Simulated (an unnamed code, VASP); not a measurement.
# Cross-check of W2N between VASP and the unnamed code

One calculation is typed for both programs; each brings its own data sets. How far apart do they land? The cell is taken from a series of runs on this material, whose earlier steps may have relaxed, scaled, displaced or heated it; both programs get it as it stands.

Method: plane waves, with VASP 6.6.1 beside it; PBE, in the unnamed code.

**1. The structure**

The cell holds 3 atoms: 1 N and 2 W. Its edges and angles: a = 2.835 Å, b = 2.835 Å, c = 29.624 Å, α = 90.0°, β = 90.0°, γ = 120.0°. Vacuum lies along c.

As a file:

```cif
data_structure
_symmetry_space_group_name_H-M 'P 1'
_symmetry_Int_Tables_number 1
_cell_length_a 2.8353
_cell_length_b 2.8353
_cell_length_c 29.6237
_cell_angle_alpha 90.000
_cell_angle_beta 90.000
_cell_angle_gamma 120.000
_cell_volume 206.23
loop_
_atom_site_label
_atom_site_type_symbol
_atom_site_fract_x
_atom_site_fract_y
_atom_site_fract_z
_atom_site_occupancy
N1 N 0.00000 0.00000 0.33757 1
W2 W 0.33333 0.66667 0.38509 1
W3 W 0.66667 0.33333 0.29004 1
```

**2. VASP: zone-centre phonons, PBE**

Second derivatives magnify differences that forces hide, and they need a tight electronic threshold.

Lines of VASP's logs that name or quote its potential files are left out.

INCAR

```
SYSTEM = W2N
PREC = Accurate
ENCUT = 600
EDIFF = 1E-08
NELM = 120
ISMEAR = 1
SIGMA = 0.2
LREAL = .FALSE.
ALGO = Normal
GGA = PE
NBANDS = 14
LASPH = .TRUE.
LORBIT = 11
LWAVE = .FALSE.
LCHARG = .FALSE.
ISIF = 2
LDIPOL = .TRUE.
IDIPOL = 3
DIPOL = 0.5 0.5 0.338
LVHAR = .TRUE.
IBRION = 8
GGA_COMPAT = .FALSE.
NELMDL = -8
KPAR = 2
```

POSCAR

```
W2N
1.0
    2.8352670968      0.0000000000      0.0000000000
   -1.4176335484      2.4554133323      0.0000000000
    0.0000000000      0.0000000000     29.6237063742
N W
1 2
Direct
    0.0000000000      0.0000000000      0.3375674831
    0.3333333333      0.6666666667      0.3850938461
    0.6666666667      0.3333333333      0.2900411201
```

KPOINTS

```
Automatic mesh
0
Gamma
18 18 1
0 0 0
```

PAW data sets: N and W (PBE family, release 64).

On the command line:

```bash
$ mpirun -np 2 vasp_std
```

Numbers of over 12 decimals in the logs are rounded to 6 here.

What it wrote:

```text
[banner, memory and clock lines left out]
running    2 mpi-ranks, on    1 nodes
 distrk:  each k-point on    1 cores,    2 groups
 distr:  one band on    1 cores,    1 groups

 POSCAR found type information on POSCAR N W
 POSCAR found :  2 types and       3 ions
 LDA part: xc-table for (Slater+PW92), standard interpolation
 POSCAR, INCAR and KPOINTS ok, starting setup
 FFT: planning ... GRIDC
 FFT: planning ... GRID_SOFT
 FFT: planning ... GRID
 WAVECAR not read
 entering main loop
       N       E                     dE             d eps       ncg     rms          rms(c)
DAV:   1     0.122680240931E+03    0.12268E+03   -0.58950E+03  1036   0.952E+02
DAV:   2    -0.174235560178E+02   -0.14010E+03   -0.13201E+03  1774   0.193E+02
DAV:   3    -0.345395138659E+02   -0.17116E+02   -0.16712E+02  1458   0.819E+01
DAV:   4    -0.351340686040E+02   -0.59455E+00   -0.58740E+00  1484   0.178E+01
DAV:   5    -0.351514052669E+02   -0.17337E-01   -0.17298E-01  1472   0.243E+00
DAV:   6    -0.351519774343E+02   -0.57217E-03   -0.57191E-03  1578   0.378E-01
DAV:   7    -0.351519873593E+02   -0.99250E-05   -0.99208E-05  1492   0.432E-02
DAV:   8    -0.351519877142E+02   -0.35494E-06   -0.35489E-06  1588   0.588E-03    0.321E+01
DAV:   9    -0.319073087500E+02    0.32447E+01   -0.15495E+01  1524   0.281E+01    0.124E+01
DAV:  10    -0.315405730104E+02    0.36674E+00   -0.25590E+00  1398   0.127E+01    0.724E+00
DAV:  11    -0.314429863044E+02    0.97587E-01   -0.49774E-01  1468   0.576E+00    0.105E+00
DAV:  12    -0.314338526079E+02    0.91337E-02   -0.46589E-02  1296   0.162E+00    0.613E-01
DAV:  13    -0.314331459236E+02    0.70668E-03   -0.42716E-03  1440   0.466E-01    0.878E-02
DAV:  14    -0.314330366953E+02    0.10923E-03   -0.26143E-04  1346   0.136E-01    0.311E-02
[...]
DAV:  23    -0.314331189223E+02   -0.19312E-05   -0.31765E-08  1024   0.679E-04    0.216E-04
DAV:  24    -0.314331208319E+02   -0.19097E-05   -0.57342E-08  1020   0.636E-04    0.173E-04
DAV:  25    -0.314331212164E+02   -0.38447E-06   -0.66753E-09   966   0.308E-04    0.142E-04
DAV:  26    -0.314331214277E+02   -0.21126E-06   -0.31119E-09   846   0.241E-04    0.102E-04
DAV:  27    -0.314331214777E+02   -0.50018E-07   -0.64088E-10   686   0.115E-04    0.226E-05
DAV:  28    -0.314331215050E+02   -0.27342E-07   -0.35765E-10   668   0.657E-05    0.985E-06
DAV:  29    -0.314331215156E+02   -0.10550E-07   -0.12188E-10   626   0.436E-05    0.578E-06
DAV:  30    -0.314331215186E+02   -0.29963E-08   -0.11422E-11   590   0.268E-05
   1 F= -.31433122E+02 E0= -.31434164E+02  d E =0.312625E-02
 Linear response reoptimize wavefunctions to high precision
DAV:   1    -0.314331215191E+02   -0.57139E-09    0.15136E-11   686   0.113E-05
DAV:   2    -0.314331215191E+02    0.29104E-10    0.25594E-11   590   0.484E-06
 Linear response DOF=           4
 Linear response progress:
  Degree of freedom:   1/  4
       N       E                     dE             d eps       ncg     rms          rms(c)
RMM:   1    -0.224227898702E+00   -0.22423E+00    0.21157E-01  5799   0.319E+00
RMM:   2    -0.225846712803E+00   -0.16188E-02   -0.10266E-02  4156   0.698E-01    0.260E-01
RMM:   3    -0.226976142834E+00   -0.11294E-02   -0.13354E-03  4264   0.210E-01    0.142E-01
RMM:   4    -0.228621521197E+00   -0.16454E-02   -0.59340E-04  3921   0.156E-01    0.269E-02
RMM:   5    -0.228553396459E+00    0.68125E-04   -0.42235E-05  4625   0.418E-02    0.434E-03
RMM:   6    -0.228503727811E+00    0.49669E-04   -0.30955E-06  4633   0.881E-03    0.983E-04
RMM:   7    -0.228492021759E+00    0.11706E-04   -0.16912E-07  4778   0.186E-03    0.432E-04
RMM:   8    -0.228491325234E+00    0.69653E-06   -0.56177E-07  4841   0.544E-04    0.125E-04
RMM:   9    -0.228491747380E+00   -0.42215E-06   -0.15746E-07  4893   0.202E-04    0.518E-05
RMM:  10    -0.228491627090E+00    0.12029E-06   -0.91394E-08  4963   0.746E-05    0.128E-05
RMM:  11    -0.228491574373E+00    0.52717E-07   -0.33709E-08  4729   0.404E-05    0.519E-06
RMM:  12    -0.228491637623E+00   -0.63250E-07   -0.12801E-08  4864   0.255E-05    0.103E-06
RMM:  13    -0.228491641400E+00   -0.37767E-08   -0.39724E-09  4812   0.180E-05    0.511E-07
 first order change of Fermi-energy  -0.15573E-02
 force on displaced ion       1 direction 1 :  -4.107   0.000   0.000
 Linear response progress:
  Degree of freedom:   2/  4
       N       E                     dE             d eps       ncg     rms          rms(c)
RMM:   1    -0.283367849128E+00   -0.28337E+00    0.15586E-01  2673   0.356E+00
RMM:   2    -0.289537607495E+00   -0.61698E-02   -0.14109E-02  1634   0.905E-01    0.922E-01
RMM:   3    -0.534174141475E+00   -0.24464E+00   -0.23776E-01  2275   0.187E+00    0.241E+00
RMM:   4    -0.267883816074E+00    0.26629E+00   -0.14182E-01  2141   0.155E+00    0.386E-01
RMM:   5    -0.268679559440E+00   -0.79574E-03   -0.33420E-03  1716   0.307E-01    0.143E-01
RMM:   6    -0.268535836665E+00    0.14372E-03   -0.29923E-04  1614   0.985E-02    0.185E-02
RMM:   7    -0.268391263816E+00    0.14457E-03   -0.30264E-05  1818   0.233E-02    0.863E-03
RMM:   8    -0.268365779714E+00    0.25484E-04   -0.47706E-06  1772   0.907E-03    0.408E-03
RMM:   9    -0.268384330387E+00   -0.18551E-04   -0.42609E-06  1916   0.383E-03    0.148E-03
RMM:  10    -0.268409490135E+00   -0.25160E-04   -0.25680E-06  1751   0.354E-03    0.757E-04
RMM:  11    -0.268419133879E+00   -0.96437E-05   -0.10239E-06  1910   0.209E-03    0.439E-04
RMM:  12    -0.268419862208E+00   -0.72833E-06   -0.44121E-07  1913   0.155E-03    0.234E-04
RMM:  13    -0.268417319323E+00    0.25429E-05   -0.72102E-07  1919   0.928E-04    0.175E-04
RMM:  14    -0.268415944345E+00    0.13750E-05   -0.61704E-07  1897   0.559E-04    0.774E-05
RMM:  15    -0.268414239978E+00    0.17044E-05   -0.23625E-07  1885   0.385E-04    0.343E-05
RMM:  16    -0.268413245974E+00    0.99400E-06   -0.17849E-07  1857   0.211E-04    0.273E-05
RMM:  17    -0.268412899383E+00    0.34659E-06    0.56330E-08  1835   0.103E-04    0.593E-06
RMM:  18    -0.268412887397E+00    0.11985E-07   -0.15282E-08  1877   0.616E-05    0.915E-06
RMM:  19    -0.268412925064E+00   -0.37667E-07   -0.28591E-08  1866   0.377E-05    0.777E-06
RMM:  20    -0.268413026737E+00   -0.10167E-06    0.89473E-10  1709   0.275E-05    0.476E-06
RMM:  21    -0.268413159490E+00   -0.13275E-06    0.31047E-09  1792   0.215E-05    0.364E-06
RMM:  22    -0.268413281436E+00   -0.12195E-06   -0.10319E-09  1678   0.205E-05    0.124E-06
RMM:  23    -0.268413302824E+00   -0.21388E-07   -0.40998E-09  1792   0.154E-05    0.774E-07
RMM:  24    -0.268413312346E+00   -0.95217E-08   -0.29480E-09  1417   0.148E-05    0.132E-07
 first order change of Fermi-energy   0.81321E-02
 force on displaced ion       1 direction 3 :   0.000  -0.000 -15.500
 Linear response progress:
  Degree of freedom:   3/  4
       N       E                     dE             d eps       ncg     rms          rms(c)
RMM:   1    -0.110113840358E+00   -0.11011E+00   -0.99735E-02  7741   0.201E+00
RMM:   2    -0.107368239986E+00    0.27456E-02   -0.45515E-03  7072   0.432E-01    0.200E-01
RMM:   3    -0.106336655282E+00    0.10316E-02   -0.67638E-04  7575   0.134E-01    0.118E-01
RMM:   4    -0.105741128962E+00    0.59553E-03   -0.63514E-04  7449   0.151E-01    0.184E-02
RMM:   5    -0.105762014893E+00   -0.20886E-04   -0.40131E-05  8439   0.227E-02    0.938E-03
RMM:   6    -0.105760753689E+00    0.12612E-05   -0.55293E-06  8202   0.966E-03    0.493E-03
RMM:   7    -0.105761355316E+00   -0.60163E-06   -0.46514E-07  7979   0.379E-03    0.936E-04
RMM:   8    -0.105760454819E+00    0.90050E-06   -0.72405E-08  8899   0.135E-03    0.213E-04
RMM:   9    -0.105760096009E+00    0.35881E-06    0.18011E-09  8961   0.348E-04    0.924E-05
RMM:  10    -0.105759935379E+00    0.16063E-06   -0.15432E-08  8757   0.143E-04    0.223E-05
RMM:  11    -0.105759932861E+00    0.25181E-08    0.29767E-10  9194   0.570E-05    0.663E-06
 first order change of Fermi-energy   0.16657E-03
 force on displaced ion       2 direction 1 :  -3.617   0.001   0.001
 Linear response progress:
  Degree of freedom:   4/  4
       N       E                     dE             d eps       ncg     rms          rms(c)
RMM:   1    -0.183444000017E+00   -0.18344E+00   -0.19313E-02  2710   0.280E+00
RMM:   2    -0.178495816264E+00    0.49482E-02   -0.12324E-02  1656   0.101E+00    0.885E-01
RMM:   3    -0.522164314906E+00   -0.34367E+00   -0.33040E-01  2352   0.223E+00    0.297E+00
RMM:   4    -0.147888596290E+00    0.37428E+00   -0.16320E-01  2075   0.167E+00    0.337E-01
RMM:   5    -0.147292726106E+00    0.59587E-03   -0.43826E-03  1853   0.318E-01    0.763E-02
RMM:   6    -0.147514767760E+00   -0.22204E-03   -0.19415E-04  1763   0.725E-02    0.276E-02
RMM:   7    -0.147612877961E+00   -0.98110E-04   -0.22499E-05  1833   0.257E-02    0.128E-02
RMM:   8    -0.147666666779E+00   -0.53789E-04   -0.38991E-06  1900   0.103E-02    0.483E-03
RMM:   9    -0.147703421316E+00   -0.36755E-04   -0.11919E-06  1917   0.476E-03    0.261E-03
RMM:  10    -0.147757451615E+00   -0.54030E-04   -0.20222E-06  1844   0.460E-03    0.104E-03
RMM:  11    -0.147765099843E+00   -0.76482E-05    0.18775E-07  1916   0.225E-03    0.484E-04
RMM:  12    -0.147780348660E+00   -0.15249E-04   -0.11893E-06  1854   0.211E-03    0.259E-04
RMM:  13    -0.147779502542E+00    0.84612E-06    0.11862E-06  1929   0.113E-03    0.163E-04
RMM:  14    -0.147776898727E+00    0.26038E-05   -0.41587E-07  1889   0.947E-04    0.745E-05
[...]
RMM:  18    -0.147773752389E+00    0.10735E-06   -0.15117E-08  1836   0.742E-05    0.972E-06
RMM:  19    -0.147773792351E+00   -0.39961E-07   -0.40565E-08  1879   0.419E-05    0.792E-06
RMM:  20    -0.147773893624E+00   -0.10127E-06   -0.31738E-08  1838   0.278E-05    0.656E-06
RMM:  21    -0.147774099184E+00   -0.20556E-06   -0.10130E-08  1761   0.197E-05    0.458E-06
RMM:  22    -0.147774313553E+00   -0.21437E-06   -0.84653E-10  1708   0.174E-05    0.208E-06
RMM:  23    -0.147774372397E+00   -0.58844E-07    0.96663E-10  1799   0.116E-05    0.732E-07
RMM:  24    -0.147774403997E+00   -0.31600E-07   -0.56823E-10  1648   0.101E-05    0.210E-07
RMM:  25    -0.147774399736E+00    0.42609E-08    0.11698E-09   976   0.848E-06    0.115E-07
 first order change of Fermi-energy  -0.69659E+00
 force on displaced ion       2 direction 3 :   0.000  -0.000 -12.888
 Linear response finished
```

From OUTCAR (step 2):

```text
ion  position               nearest neighbor table
   1  0.000  0.000  0.338-   2 2.16   3 2.16   2 2.16   3 2.16   2 2.16   3 2.16
   2  0.333  0.667  0.385-   1 2.16   1 2.16   1 2.16   3 3.26   3 3.26   3 3.26
   3  0.667  0.333  0.290-   1 2.16   1 2.16   1 2.16   2 3.26   2 3.26   2 3.26

  LATTYP: Found a hexagonal cell.
 ALAT       =     2.8352670968
 C/A-ratio  =    10.4482947683

 Subroutine GETGRP returns: Found 12 space group operations
 (whereof  6 operations were pure point group operations)

The static configuration has the point symmetry C_3v.
 The point group associated with its full space group is D_3d.

 Found     37 irreducible k-points:

   k-points           NKPTS =     37   k-points in BZ     NKDIM =     37   number of bands    NBANDS=     14

   dimension x,y,z NGX =    24 NGY =   24 NGZ =  240
   dimension x,y,z NGXF=    48 NGYF=   48 NGZF=  480

   ENCUT  =  600.0 eV  44.10 Ry    6.64 a.u.   5.66  5.66 59.17*2*pi/ulx,y,z

   NELECT =      17.0000    total number of electrons

 k-points in reciprocal lattice and weights: Automatic mesh
   0.00000000  0.00000000  0.00000000       0.003
   0.05555556 -0.00000000  0.00000000       0.019
   0.11111111 -0.00000000  0.00000000       0.019
   0.16666667  0.00000000  0.00000000       0.019
   0.22222222  0.00000000  0.00000000       0.019
   0.27777778  0.00000000  0.00000000       0.019
   0.33333333  0.00000000  0.00000000       0.019
   0.38888889  0.00000000  0.00000000       0.019
   0.44444444  0.00000000  0.00000000       0.019
[...]
0.33333333  0.27777778  0.00000000       0.037
   0.33333333  0.33333333  0.00000000       0.006

 dipolmoment           0.000000      0.000000      0.000000 electrons x Angstroem

 average (electrostatic) potential at core
       1 -73.5644       2 -49.1555       3 -49.1555

  Total       -2.8744574     -2.8744574     -0.1233070      0.0000000      0.0000000     -0.0000000
  in kB      -22.3310155    -22.3310155     -0.9579448      0.0000000      0.0000000     -0.0000000
  external PRESSURE =     -15.2066586 kB  Pullay stress =       0.0000000 kB

  energy-cutoff  :      600.00
  volume of cell :      206.23
      direct lattice vectors                 reciprocal lattice vectors
     2.835267097  0.000000000  0.000000000     0.352700457  0.203631704  0.000000000
    -1.417633548  2.455413332  0.000000000     0.000000000  0.407263407  0.000000000
     0.000000000  0.000000000 29.623706374     0.000000000  0.000000000  0.033756748

 POSITION                                       TOTAL-FORCE (eV/Angst)
 -----------------------------------------------------------------------------------
      0.00000      0.00000     10.00000        -0.000000     -0.000000      0.000000
     -0.00000      1.63694     11.40791        -0.000000      0.000000     -0.031131
      1.41763      0.81847      8.59209         0.000000      0.000000      0.031131
 -----------------------------------------------------------------------------------
    total drift:                               -0.000000      0.000000      0.000001

 Eigenvectors and eigenvalues of the dynamical matrix
 ----------------------------------------------------

   1 f  =   17.003828 THz   106.838205 2PiTHz  567.186664 cm-1    70.322152 meV
             X         Y         Z           dx          dy          dz
      0.000000  0.000000 10.000000     0.000000   -0.000000    0.967492
     -0.000000  1.636942 11.407907     0.000000   -0.000000   -0.178827
      1.417634  0.818471  8.592093    -0.000000    0.000000   -0.178827

   2 f  =    8.626840 THz    54.204035 2PiTHz  287.760410 cm-1    35.677728 meV
             X         Y         Z           dx          dy          dz
      0.000000  0.000000 10.000000     0.981492    0.000002    0.000000
     -0.000000  1.636942 11.407907    -0.135414   -0.000000   -0.000000
      1.417634  0.818471  8.592093    -0.135414   -0.000000    0.000000

   3 f  =    8.626840 THz    54.204035 2PiTHz  287.760410 cm-1    35.677728 meV
             X         Y         Z           dx          dy          dz
      0.000000  0.000000 10.000000    -0.000002    0.981492    0.000000
     -0.000000  1.636942 11.407907     0.000000   -0.135414   -0.000000
      1.417634  0.818471  8.592093     0.000000   -0.135414   -0.000000

   4 f  =    4.104595 THz    25.789930 2PiTHz  136.914546 cm-1    16.975233 meV
             X         Y         Z           dx          dy          dz
      0.000000  0.000000 10.000000    -0.000000    0.000000   -0.000000
     -0.000000  1.636942 11.407907     0.000000   -0.000000   -0.707107
      1.417634  0.818471  8.592093    -0.000000    0.000000    0.707107

   5 f  =    2.624531 THz    16.490412 2PiTHz   87.544916 cm-1    10.854181 meV
             X         Y         Z           dx          dy          dz
      0.000000  0.000000 10.000000    -0.000000   -0.000000   -0.000000
     -0.000000  1.636942 11.407907    -0.707107   -0.000022    0.000000
      1.417634  0.818471  8.592093     0.707107    0.000022    0.000000

   6 f  =    2.624531 THz    16.490412 2PiTHz   87.544916 cm-1    10.854181 meV
             X         Y         Z           dx          dy          dz
      0.000000  0.000000 10.000000    -0.000000    0.000000   -0.000000
     -0.000000  1.636942 11.407907    -0.000022    0.707107   -0.000000
      1.417634  0.818471  8.592093     0.000022   -0.707107    0.000000

   7 f/i=    0.000155 THz     0.000976 2PiTHz    0.005183 cm-1     0.000643 meV
             X         Y         Z           dx          dy          dz
      0.000000  0.000000 10.000000    -0.188883    0.031574    0.000000
     -0.000000  1.636942 11.407907    -0.684521    0.114427    0.000000
      1.417634  0.818471  8.592093    -0.684521    0.114427    0.000000

   8 f/i=    0.000155 THz     0.000976 2PiTHz    0.005183 cm-1     0.000643 meV
             X         Y         Z           dx          dy          dz
      0.000000  0.000000 10.000000     0.031574    0.188883    0.000000
     -0.000000  1.636942 11.407907     0.114427    0.684521    0.000000
      1.417634  0.818471  8.592093     0.114427    0.684521    0.000000

   9 f/i=    1.072053 THz     6.735905 2PiTHz   35.759823 cm-1     4.433651 meV
             X         Y         Z           dx          dy          dz
      0.000000  0.000000 10.000000    -0.000000   -0.000000    0.252900
     -0.000000  1.636942 11.407907    -0.000000   -0.000000    0.684120
      1.417634  0.818471  8.592093    -0.000000   -0.000000    0.684120

 ELASTIC MODULI CONTR FROM IONIC RELAXATION (kBar)
 Direction    XX          YY          ZZ          XY          YZ          ZX
 --------------------------------------------------------------------------------
 XX        -384.4539   -333.1299   -375.3277      0.0000     33.8551     -0.0000
 YY        -333.1299   -384.4539   -375.3277     -0.0000    -33.8551      0.0000
 ZZ        -375.3277   -375.3277   -392.6255      0.0000      0.0000     -0.0000
 XY           0.0000     -0.0000      0.0000    -25.6620     -0.0000     53.7750
 YZ          33.8551    -33.8551      0.0000     -0.0000    -44.6640      0.0000
 ZX          -0.0000      0.0000     -0.0000     53.7750      0.0000   -112.6863
 --------------------------------------------------------------------------------

 vacuum level on the upper side and lower side of the slab         2.549         2.549
```

This run has no spin polarisation, so a moment on W, if there is one, isn't seen. Its electron count is odd, so without a moment it is a metal by construction. Energies printed during the response cycles are not total energies of the cell. The data set W keeps the semicore shell frozen, which is cheaper and a little less accurate.

**Going back: the dipole correction in a response run**

The input of VASP's phonon run in step 2 combines linear response (IBRION = 8) with the dipole correction (LDIPOL). VASP doesn't warn of that, but in this version the combination can spoil the modes that move atoms along the normal. The modes show it: a free slab can be moved in any direction at no cost, so three of them must be zero, yet only two lie within 10 cm⁻¹ of zero.

The rerun leaves the dipole correction out. Changes to INCAR:

```diff
-LDIPOL = .TRUE.
-IDIPOL = 3
-DIPOL = 0.5 0.5 0.338
-LVHAR = .TRUE.
-KPAR = 2
+KPAR = 8
```

KPAR shares the k points among the ranks. Before and after:

| run | LDIPOL |
| --- | --- |
| first run | on |
| rerun | off |
| finite displacements | on |

The modes in cm⁻¹, with imaginary ones negative and each column sorted, so that a row need not be the same vibration throughout:

| no. | first run | rerun | finite displacements |
| --- | --- | --- | --- |
| 1 | -35.8 | -0.2 | -0.1 |
| 2 | 0.0 | 0.0 | -0.1 |
| 3 | 0.0 | 0.0 | 0.0 |
| 4 | 87.5 | 87.5 | 87.4 |
| 5 | 87.5 | 87.5 | 87.4 |
| 6 | 136.9 | 136.8 | 137.0 |
| 7 | 287.8 | 287.8 | 285.4 |
| 8 | 287.8 | 287.8 | 285.4 |
| 9 | 567.2 | 612.5 | 612.7 |

Finite displacements (IBRION = 6) are an independent check, and do work with the dipole correction. Row by row, the rerun and that check differ by at most 2.4 cm⁻¹. The first run was on 2 MPI ranks of Intel Xeon Platinum 8259CL at 2.50GHz (Skylake/Cascade Lake), shared host. The new runs used another build of VASP 6.6.1, on 8 MPI ranks of AMD EPYC (Zen 3) in a virtual machine, shared host.

Row by row, the first run and the rerun differ most at no. 1 (-35.8 against -0.2 cm⁻¹) and no. 9 (567.2 against 612.5 cm⁻¹). These values supersede the first ones. Other numbers and conclusions above still rest on the first settings, and may be off too.

[end of part 1 of 2]

[Lines on the potential files, build, host, timing and source positions are cut from VASP's logs without a mark.]

[Logs are printed without paths, hosts, clocks, repeated set-up lines and the standing remarks that a program may print on its own settings, such as how far it seeks lower states.]

[Hosts, paths, dates, database ids (printed as entryN), source tags and the programs' standing remarks are cut or masked in the printed files.]

[VASP runs that did not converge can be left out without a line of their own.]
